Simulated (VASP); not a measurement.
# CdS (Fm-3m) in VASP: G0W0 quasiparticle levels with PBE

Aim: the G0W0 quasiparticle levels of CdS with PBE.

Everything below comes from runs of VASP 6.6.1. Logs are shortened: lines on timing, memory, paths and dates and some standing lists are left out, and cuts for length are marked.

## 1. The cell of the first run

The structure is cubic, space group Fm-3m (No. 225). Conventional cell: a = 5.454 Å, b = 5.454 Å, c = 5.454 Å, α = 90.00°, β = 90.00°, γ = 90.00°. Cd (site symmetry m-3m) has 6 S at 2.73 Å within 3.6 Å. Within 3.6 Å of S (site symmetry m-3m) lie 6 Cd at 2.73 Å.

## 2. G0W0 quasiparticle levels, PBE

Contents of POSCAR:

```
CdS
1.0
    0.0000000000      2.7267765504      2.7267765504
    2.7267765504      0.0000000000      2.7267765504
    2.7267765504      2.7267765504      0.0000000000
Cd S
1 1
Direct
    0.0000000000      0.0000000000      0.0000000000
    0.5000000000      0.5000000000      0.5000000000
```

Contents of INCAR.step1:

```
SYSTEM = CdS
  ALGO = Normal
  EDIFF = 1E-8
  ENCUT = 500
  GGA = PE
  ISMEAR = 0
  LASPH = .TRUE.
  LCHARG = .FALSE.
  LREAL = .FALSE.
  LWAVE = .TRUE.
  NELM = 100
  PREC = Accurate
  SIGMA = 0.01
```

Contents of INCAR.step2:

```
SYSTEM = CdS
  ALGO = Exact
  EDIFF = 1E-8
  ENCUT = 500
  GGA = PE
  ISMEAR = 0
  ISTART = 1
  LASPH = .TRUE.
  LCHARG = .FALSE.
  LOPTICS = .TRUE.
  LREAL = .FALSE.
  LWAVE = .TRUE.
  NBANDS = 161
  NELM = 1
  PREC = Accurate
  SIGMA = 0.01
```

Contents of INCAR.step3:

```
SYSTEM = CdS
  ALGO = EVGW0
  EDIFF = 1E-8
  ENCUT = 500
  ENCUTGW = 140.0
  GGA = PE
  ISMEAR = 0
  ISTART = 1
  LASPH = .TRUE.
  LCHARG = .FALSE.
  LREAL = .FALSE.
  LWAVE = .FALSE.
  NBANDS = 161
  NBANDSGW = 17
  NELMGW = 1
  NOMEGA = 96
  OMEGAMAX = 20
  PREC = Accurate
  PRECFOCK = Fast
  SIGMA = 0.01
```

Contents of KPOINTS:

```
k-points
0
G
  4 4 4
  0 0 0
```

Potentials or basis: VASP PAW PBE potentials, release 64 (Cd_GW, S_GW).

Command:

```
$ cat potpaw_PBE.64/Cd_GW/POTCAR potpaw_PBE.64/S_GW/POTCAR > POTCAR
$ cp INCAR.step1 INCAR
$ mpirun -np 1 vasp_std > vasp.out
$ cp INCAR.step2 INCAR
$ mpirun -np 1 vasp_std > vasp.out
$ cp INCAR.step3 INCAR
$ mpirun -np 1 vasp_std > vasp.out
```

OUTCAR:

```text
SYSTEM = CdS
   EDIFF = 1E-8
   ENCUT = 500
   ENCUTGW = 140.0
   GGA = PE
   ISMEAR = 0
   ISTART = 1
   LASPH = .TRUE.
   LREAL = .FALSE.
   NELMGW = 1
   PREC = Accurate
   PRECFOCK = Fast

 ion  position               nearest neighbor table
   1  0.000  0.000  0.000-   2 2.73   2 2.73   2 2.73   2 2.73   2 2.73   2 2.73
   2  0.500  0.500  0.500-   1 2.73   1 2.73   1 2.73   1 2.73   1 2.73   1 2.73

  LATTYP: Found a face centered cubic cell.
 ALAT       =     5.4535531008

  Lattice vectors:

 A1 = (   0.0000000000,   2.7267765504,   2.7267765504)
 A2 = (   2.7267765504,   0.0000000000,   2.7267765504)
 A3 = (   2.7267765504,   2.7267765504,   0.0000000000)

Analysis of symmetry for initial positions (statically):
=====================================================================
 Subroutine PRICEL returns:
 Original cell was already a primitive cell.

 Routine SETGRP: Setting up the symmetry group for a
 face centered cubic supercell.

 Subroutine GETGRP returns: Found 48 space group operations
 (whereof 48 operations were pure point group operations)
 out of a pool of 48 trial point group operations.

The static configuration has the point symmetry O_h .

Analysis of symmetry for dynamics (positions and initial velocities):
=====================================================================
 Subroutine PRICEL returns:
 Original cell was already a primitive cell.

 Routine SETGRP: Setting up the symmetry group for a
 face centered cubic supercell.

 Subroutine GETGRP returns: Found 48 space group operations
 (whereof 48 operations were pure point group operations)
 out of a pool of 48 trial point group operations.

The dynamic configuration has the point symmetry O_h .

 Subroutine INISYM returns: Found 48 space group operations
 (whereof 48 operations are pure point group operations),
 and found     1 'primitive' translations

----------------------------------------------------------------------------------------

                                     Primitive cell

  volume of cell :      40.5489

  direct lattice vectors                    reciprocal lattice vectors
     0.000000000  2.726776550  2.726776550    -0.183366694  0.183366694  0.183366694
     2.726776550  0.000000000  2.726776550     0.183366694 -0.183366694  0.183366694
     2.726776550  2.726776550  0.000000000     0.183366694  0.183366694 -0.183366694

  length of vectors
     3.856244379  3.856244379  3.856244379     0.317600430  0.317600430  0.317600430

  position of ions in fractional coordinates (direct lattice)
     0.000000000  0.000000000  0.000000000
     0.500000000  0.500000000  0.500000000

  ion indices of the primitive-cell ions
   primitive index   ion index
                 1           1
                 2           2

----------------------------------------------------------------------------------------

 KPOINTS: k-points

Automatic generation of k-mesh.
 Grid dimensions read from file:
 generate k-points for:    4    4    4

 Generating k-lattice:

  Cartesian coordinates                     Fractional coordinates (reciprocal lattice)
    -0.045841673  0.045841673  0.045841673     0.250000000  0.000000000  0.000000000
     0.045841673 -0.045841673  0.045841673     0.000000000  0.250000000  0.000000000
     0.045841673  0.045841673 -0.045841673     0.000000000  0.000000000  0.250000000

  Length of vectors
     0.079400107  0.079400107  0.079400107

  Shift w.r.t. Gamma in fractional coordinates (k-lattice)
     0.000000000  0.000000000  0.000000000

 Subroutine IBZKPT returns following result:
 ===========================================

 Found      8 irreducible k-points:

 Following reciprocal coordinates:
            Coordinates               Weight
  0.000000  0.000000  0.000000      1.000000
  0.250000  0.000000  0.000000      8.000000
  0.500000  0.000000  0.000000      4.000000
  0.250000  0.250000  0.000000      6.000000
  0.500000  0.250000  0.000000     24.000000
 -0.250000  0.250000  0.000000     12.000000
  0.500000  0.500000  0.000000      3.000000
 -0.250000  0.500000  0.250000      6.000000
   k-points           NKPTS =      8   k-points in BZ     NKDIM =     64   number of bands    NBANDS=    161
   number of dos      NEDOS =    301   number of ions     NIONS =      2
   total plane-waves  NPLWV =  21952
   dimension x,y,z NGX =    28 NGY =   28 NGZ =   28
   dimension x,y,z NGXF=    56 NGYF=   56 NGZF=   56
   ions per type =               1   1
   NGX,Y,Z   is equivalent  to a cutoff of  12.07, 12.07, 12.07 a.u.
   NGXF,Y,Z  is equivalent  to a cutoff of  24.14, 24.14, 24.14 a.u.
 SYSTEM =  CdS
   PREC   = accura    normal or accurate (medium, high low for compatibility)
   ISTART =      1    job   : 0-new  1-cont  2-samecut
   ICHARG =      0    charge: 1-file 2-atom 10-const
   ISPIN  =      1    spin polarized calculation?
   LNONCOLLINEAR =      F non collinear calculations
   LSORBIT =      F    spin-orbit coupling
   LASPH  =      T    aspherical Exc in radial PAW
   ENCUT  =  500.0 eV  36.75 Ry    6.06 a.u.   7.03  7.03  7.03*2*pi/ulx,y,z
   NELM   =     60;   NELMIN=  2; NELMDL=  0     # of ELM steps
   EDIFF  = 0.1E-07   stopping-criterion for ELM
   LREAL  =      F    real-space projection
   EDIFFG = 0.1E-06   stopping-criterion for IOM
   NSW    =      0    number of steps for IOM
   IBRION =     -1    ionic relax: 0-MD 1-quasi-New 2-CG
   NFREE  =      0    steps in history (QN), initial steepest desc. (CG)
   ISIF   =      0    stress and relaxation
   ISYM   =      3    0-nonsym 1-usesym 2-fastsym
   POTIM  = 0.5000    time-step for ionic-motion
   TEBEG  =    0.0;   TEEND  =   0.0 temperature during run
   PSTRESS=    0.0 pullay stress
   NELECT =      18.0000    total number of electrons
   NUPDOWN=      -1.0000    fix difference up-down
   EMIN   =  10.00;   EMAX   =-10.00  energy-range for DOS
   EFERMI =   0.00;   METHOD = LEGACY
   ISMEAR =     0;   SIGMA  =   0.01  broadening in eV -4-tet -1-fermi 0-gaus
   EFERMI_NEDOS =   21; number of points for ismear=-14 and -15
   IALGO  =     38    algorithm
   IMIX   =      4    mixing-type and parameters
     AMIX     =   0.40;   BMIX     =  1.00
     AMIX_MAG =   1.60;   BMIX_MAG =  1.00
  volume/ion in A,a.u.               =      20.27       136.82
  Fermi-wavevector in a.u.,A,eV,Ry     =   1.248838  2.359962 21.219598  1.559596
  Thomas-Fermi vector in A             =   2.382906
   LORBIT       =      0    0 simple, 1 ext, 2 COOP (PROOUT), +10 PAW based schemes
   GGA     = PE    functional components
   LHFCALC =     T    Hartree Fock is set to
   PRECFOCK=fast      Normal, Fast or Accurate (Low or Medium for compatibility)
   ENCUT4O =  -1.0   cutoff for four orbital integrals eV
   NKREDX  =     1    reduce k-point grid by
   NKREDY  =     1    reduce k-point grid by
   NKREDZ  =     1    reduce k-point grid by
   AEXX    =    1.0000 exact exchange contribution
   HFSCREEN=    0.0000 screening length (either q_TF or 0.3 A-1)
   HFSCREENC=   0.0000 screening length for correlation (either q_TF or 0.3 A-1)
   ENCUTFOCK=  -1.0 apply spherical cutoff to Coloumb kernel
   IVDW    =     0    specifies the selected vdW correction
   LEPSILON=     F    determine dielectric tensor
   LRPA    =     F    only Hartree local field effects (RPA)
   LRPAFORCE           =     F    calculate RPA forces
   ENCUTGW             = 140.0    cutoff for response function in eV
   ENCUTGWSOFT         = 112.0    soft cutoff for Coulomb kernel in GW response function in eV
   ENCUTLF             =  -1.0    cutoff for local field effects
   NELMGW              =     1    number of iterations in solving QP/BSE equation
   NELMHF              =     1    number of iterations in the inner HF iteration
   NKREDLFX            =     1    NKREDLFY  =   1   NKREDLFZ  =   1
 non-spin polarized calculation
 Gauss-broadening in eV      SIGMA  =   0.01
  energy-cutoff  :      500.00
  volume of cell :       40.55
 maximum number of plane-waves:      1056
  NGX = 16; NGY = 16; NGZ = 16
   NGX = 13   NGY = 13   NGZ = 13
 maximum number of plane-waves:       169

 QP shifts <psi_nk| G(iteration)W_0 |psi_nk>: iteration 1
 for sc-GW calculations column KS-energies equals QP-energies in previous step
 and V_xc(KS)=  KS-energies - (<T + V_ion + V_H > + <T+V_H+V_ion>^1  + <V_x>^1)

 k-point   1 :       0.0000    0.0000    0.0000
  band No.  KS-energies  QP-energies   sigma(KS)   V_xc(KS)     V^pw_x(r,r')   Z            occupation Imag(sigma)

      1      -8.1793      -8.5437     -13.2728     -12.6969     -20.7023       0.6327       2.0000       1.1426
      2      -3.0167      -4.8624     -17.9542     -15.3627     -23.1148       0.7122       2.0000       0.1497
      3      -3.0167      -4.8624     -17.9542     -15.3627     -23.1148       0.7122       2.0000       0.1497
      4      -3.0167      -4.8624     -17.9542     -15.3627     -23.1148       0.7122       2.0000       0.1497
      5      -3.0144      -4.8759     -18.0892     -15.5048     -23.3802       0.7203       2.0000       0.2130
      6      -3.0144      -4.8759     -18.0892     -15.5048     -23.3802       0.7203       2.0000       0.2130
[... 9 lines left out ...]
     16      16.1348      16.2813     -10.0754     -10.2699      -3.7267       0.7534       0.0000      -0.4227
     17      16.1348      16.2813     -10.0754     -10.2699      -3.7267       0.7534       0.0000      -0.4227

 k-point   2 :       0.2500    0.0000    0.0000
  band No.  KS-energies  QP-energies   sigma(KS)   V_xc(KS)     V^pw_x(r,r')   Z            occupation Imag(sigma)

      1      -7.6755      -8.0268     -13.5257     -12.9726     -20.8170       0.6351       2.0000       1.0755
      2      -3.1754      -4.9715     -17.8344     -15.3084     -23.1530       0.7110       2.0000       0.2148
      3      -3.1754      -4.9715     -17.8344     -15.3084     -23.1530       0.7110       2.0000       0.2148
      4      -3.0893      -4.9021     -17.7222     -15.1763     -22.8791       0.7121       2.0000       0.1663
      5      -2.9127      -4.7744     -18.0962     -15.4940     -23.2721       0.7154       2.0000       0.1568
      6      -2.9127      -4.7744     -18.0962     -15.4940     -23.2721       0.7154       2.0000       0.1568
[... 9 lines left out ...]
     16      15.5404      15.5236      -9.1684      -9.1467      -3.2994       0.7724       0.0000      -0.3246
     17      20.3642      20.3574      -9.0389      -9.0301      -2.8201       0.7765       0.0000      -0.5516

 k-point   3 :       0.5000    0.0000    0.0000
  band No.  KS-energies  QP-energies   sigma(KS)   V_xc(KS)     V^pw_x(r,r')   Z            occupation Imag(sigma)

      1      -7.0146      -7.3006     -13.9197     -13.4715     -21.1220       0.6380       2.0000       0.9951
      2      -3.3259      -5.0816     -17.6425     -15.1566     -22.9962       0.7063       2.0000       0.2287
      3      -3.3259      -5.0816     -17.6425     -15.1566     -22.9962       0.7063       2.0000       0.2287
      4      -3.2827      -4.9839     -16.9674     -14.5700     -22.0857       0.7096       2.0000       0.2188
      5      -2.8059      -4.6823     -18.2301     -15.6126     -23.4018       0.7169       2.0000       0.1555
      6      -2.8059      -4.6823     -18.2301     -15.6126     -23.4018       0.7169       2.0000       0.1555
[... 9 lines left out ...]
     16      17.3648      17.7376     -10.7557     -11.2532      -4.7155       0.7492       0.0000      -0.3580
     17      19.6397      19.9358     -10.4928     -10.8815      -3.9825       0.7619       0.0000      -0.6087

 k-point   4 :       0.2500    0.2500    0.0000
  band No.  KS-energies  QP-energies   sigma(KS)   V_xc(KS)     V^pw_x(r,r')   Z            occupation Imag(sigma)

      1      -7.6140      -7.9767     -13.6490     -13.0967     -20.9564       0.6568       2.0000       1.0815
      2      -3.1582      -4.8673     -17.4582     -15.0487     -22.7630       0.7094       2.0000       0.2491
      3      -3.0974      -4.9308     -17.8223     -15.2438     -22.9781       0.7110       2.0000       0.1509
      4      -2.9586      -4.8283     -18.1470     -15.5601     -23.4451       0.7228       2.0000       0.2132
      5      -2.9022      -4.7587     -18.0613     -15.4645     -23.2217       0.7149       2.0000       0.1534
      6      -2.9022      -4.7587     -18.0613     -15.4645     -23.2217       0.7149       2.0000       0.1534
[... 37 lines left out ...]
      2      -3.2631      -5.0170     -17.7280     -15.2366     -23.0949       0.7040       2.0000       0.2311
      3      -3.2138      -4.9272     -17.3148     -14.8855     -22.5268       0.7053       2.0000       0.2206
      4      -3.0426      -4.8610     -17.7705     -15.2153     -22.9260       0.7116       2.0000       0.1639
      5      -2.8662      -4.7320     -18.1365     -15.5272     -23.2948       0.7150       2.0000       0.1487
      6      -2.7292      -4.5725     -18.2002     -15.6416     -23.4140       0.7204       2.0000       0.1853
[... 9 lines left out ...]
     16      19.0665      19.1939      -9.8830     -10.0470      -3.3724       0.7767       0.0000      -0.6432
     17      20.0651      20.2878     -10.2885     -10.5818      -3.7920       0.7593       0.0000      -0.6539

 k-point   7 :       0.5000    0.5000    0.0000
  band No.  KS-energies  QP-energies   sigma(KS)   V_xc(KS)     V^pw_x(r,r')   Z            occupation Imag(sigma)

      1      -7.2628      -7.6997     -14.3349     -13.6590     -21.5623       0.6464       2.0000       0.9318
      2      -3.1782      -4.9956     -17.6895     -15.1263     -22.8428       0.7090       2.0000       0.1531
      3      -2.9023      -4.7752     -18.2106     -15.6163     -23.5099       0.7219       2.0000       0.2120
      4      -2.7389      -4.6193     -18.2844     -15.6635     -23.4462       0.7175       2.0000       0.1488
      5      -2.7389      -4.6193     -18.2844     -15.6635     -23.4462       0.7175       2.0000       0.1488
      6      -2.0247      -3.6723     -18.1565     -15.8781     -23.3276       0.7231       2.0000       0.2294
[... 9 lines left out ...]
     16      19.0861      19.4420     -11.1195     -11.6064      -4.5866       0.7310       0.0000      -0.4935
     17      19.0861      19.4420     -11.1195     -11.6064      -4.5866       0.7310       0.0000      -0.4935

 k-point   8 :      -0.2500    0.5000    0.2500
  band No.  KS-energies  QP-energies   sigma(KS)   V_xc(KS)     V^pw_x(r,r')   Z            occupation Imag(sigma)

      1      -7.1055      -7.5150     -14.3367     -13.7081     -21.5391       0.6513       2.0000       0.9358
      2      -3.1578      -4.9352     -17.7931     -15.2944     -23.1352       0.7113       2.0000       0.2318
      3      -3.0151      -4.8426     -17.8058     -15.2447     -22.9548       0.7136       2.0000       0.1622
      4      -3.0151      -4.8426     -17.8058     -15.2447     -22.9548       0.7136       2.0000       0.1622
      5      -2.7388      -4.6216     -18.2848     -15.6638     -23.4468       0.7183       2.0000       0.1486
      6      -2.2179      -3.9023     -18.1533     -15.8251     -23.3670       0.7234       2.0000       0.2282
[... 9 lines left out ...]
     16      19.0595      19.4167     -11.0924     -11.5714      -4.5657       0.7458       0.0000      -0.5005
     17      20.4680      20.8176     -11.2559     -11.7266      -4.7181       0.7426       0.0000      -0.7091
```

Wall time 5.8 min (1 thread of Intel Xeon Platinum 8488C (Sapphire Rapids), shared host); peak memory 0.43 GiB.

What came out:

- Quasiparticle gap: 0.83 eV
- Least direct quasiparticle gap: 2.33 eV
- Band gap of the starting levels on the mesh: 0.21 eV
- Least direct gap of the starting levels on the mesh: 1.72 eV

Caveat: the k points lie up to 0.50 Å⁻¹ apart; screening cutoff and mesh are small and nothing is extrapolated, so the quasiparticle values aren't converged; the structure was generated, so it needn't be the stable form of CdS.

Checking the settings:

The output of the VASP run above holds a warning:

```
Automatic setting of frequency mesh for GW failed. Frequency mesh
properly not suitable for determining QP energies. Consider
increasing number of kpoints.
```

The frequency grid, with NOMEGA = 96 and OMEGAMAX = 20, is too coarse for a Kohn–Sham gap of 0.21 eV. The warning speaks of k-points, but it appears when OMEGAMAX/NOMEGA is more than about half the Kohn–Sham gap, and a denser frequency grid ends it on the same k mesh.

The run was repeated with this line in the INCAR, and nothing else changed:

```
NOMEGA = 208
```

The warning no longer appears. A third run, with NOMEGA = 320, tests whether that is enough.

|  | first run | second run | third run |
| --- | --- | --- | --- |
| quasiparticle gap (eV) | 0.83 | 0.84 | 0.85 |
| least direct quasiparticle gap (eV) | 2.33 | 2.33 | 2.36 |

Here the coarse grid did little harm: the three values of the gap lie within 0.02 eV, and those of the direct gap within 0.03 eV. That could only be known by checking. The k mesh, the bands and the response cutoff are unchanged, so this says nothing about their convergence.

All runs used VASP 6.6.1, the later ones in a build with local bug fixes that don't change this comparison. The second took 138 s on one core of an Intel Xeon 6975P-C, on a shared host.
